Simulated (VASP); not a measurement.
Here is a VASP 6.6.1 calculation.

File POSCAR:

```
TePb                                    
1.0
    0.0000000000      3.2218515821      3.2218515821
    3.2218515821      0.0000000000      3.2218515821
    3.2218515821      3.2218515821      0.0000000000
  Te              Pb            
     1     1
Direct
     0.5000000000000000    0.5000000000000000    0.5000000000000000
     0.0000000000000000    0.0000000000000000    0.0000000000000000
```

The input INCAR.step1:

```
PREC = Accurate ; ENCUT = 500
EDIFF = 1E-8 ; ISMEAR = 0
SIGMA = 0.01 ; LREAL = F
LASPH = T ; NELM = 80
ALGO = Normal ; LWAVE = T
LCHARG = F ; GGA = PE
KPAR = 4
```

Contents of INCAR.step2:

```
PREC = Accurate ; ENCUT = 500
EDIFF = 1E-8 ; ISMEAR = 0
SIGMA = 0.01 ; LREAL = F
LASPH = T ; NELM = 1
ALGO = Exact ; LWAVE = T
LCHARG = F ; GGA = PE
KPAR = 4 ; NBANDS = 263
LOPTICS = T ; ISTART = 1
```

Contents of INCAR.step3:

```
PREC = Accurate ; ENCUT = 500
EDIFF = 1E-8 ; ISMEAR = 0
SIGMA = 0.01 ; LREAL = F
LASPH = T ; ALGO = EVGW0
LWAVE = F ; LCHARG = F
GGA = PE ; KPAR = 4
NELMGW = 1 ; NBANDS = 263
ENCUTGW = 150 ; NOMEGA = 48
PRECFOCK = Fast ; ISTART = 1
NBANDSGW = 19
```

KPOINTS

```
regular mesh
0
Gamma
  4 4 4
```

Potentials or basis: VASP PAW PBE potentials, release 64 (Te_GW, Pb_d_GW).

Launch:

```bash
$ cat potpaw_PBE.64/Te_GW/POTCAR potpaw_PBE.64/Pb_d_GW/POTCAR > POTCAR
$ cp INCAR.step1 INCAR
$ mpirun -np 4 vasp_std > vasp.out
$ cp INCAR.step2 INCAR
$ mpirun -np 4 vasp_std > vasp.out
$ cp INCAR.step3 INCAR
$ mpirun -np 4 vasp_std > vasp.out
```

What does it give for the quasiparticle gap?

1.69 eV.

Predict the least direct quasiparticle gap.

1.69 eV.

What does it give for the band gap on the k mesh, mean-field level?

0.71 eV, direct.

Caveat: the k mesh is coarse (spacing up to 0.42 Å⁻¹), so the values aren't converged; screening cutoff and mesh are small and nothing is extrapolated, so the quasiparticle values aren't converged; spin-orbit coupling is left out, which as a rule narrows the gap of such compounds by several tenths of an eV. A k mesh can miss the band edges.

Refining the calculation:

There is a warning in the output of the VASP run above:

```
Automatic setting of frequency mesh for GW failed. Frequency mesh
properly not suitable for determining QP energies. Consider
increasing number of kpoints.
```

The frequency grid, with NOMEGA = 48 and OMEGAMAX left to VASP, is too coarse for a Kohn–Sham gap of 0.71 eV. The warning speaks of k-points, but it appears when OMEGAMAX/NOMEGA is more than about half the Kohn–Sham gap, and a denser frequency grid ends it on the same k mesh.

The run was repeated with these lines in the INCAR, and nothing else changed:

```
NOMEGA = 96
OMEGAMAX = 30
```

The warning no longer appears. A third run, with NOMEGA = 192, tests whether that is enough.

|  | first run | second run | third run |
| --- | --- | --- | --- |
| quasiparticle gap (eV) | 1.69 | 1.08 | 1.06 |

The coarse grid made the gap 0.61 eV wider than the second run's. Refining further moves it by only 0.02 eV, so about 1.06 eV is the value to keep from these settings. The k mesh, the bands and the response cutoff are unchanged, so this says nothing about their convergence.

All runs used VASP 6.6.1, the later ones in a build with local bug fixes that don't change this comparison. The second took 8.4 min on one core of an Intel Xeon 6975P-C, on a shared host.
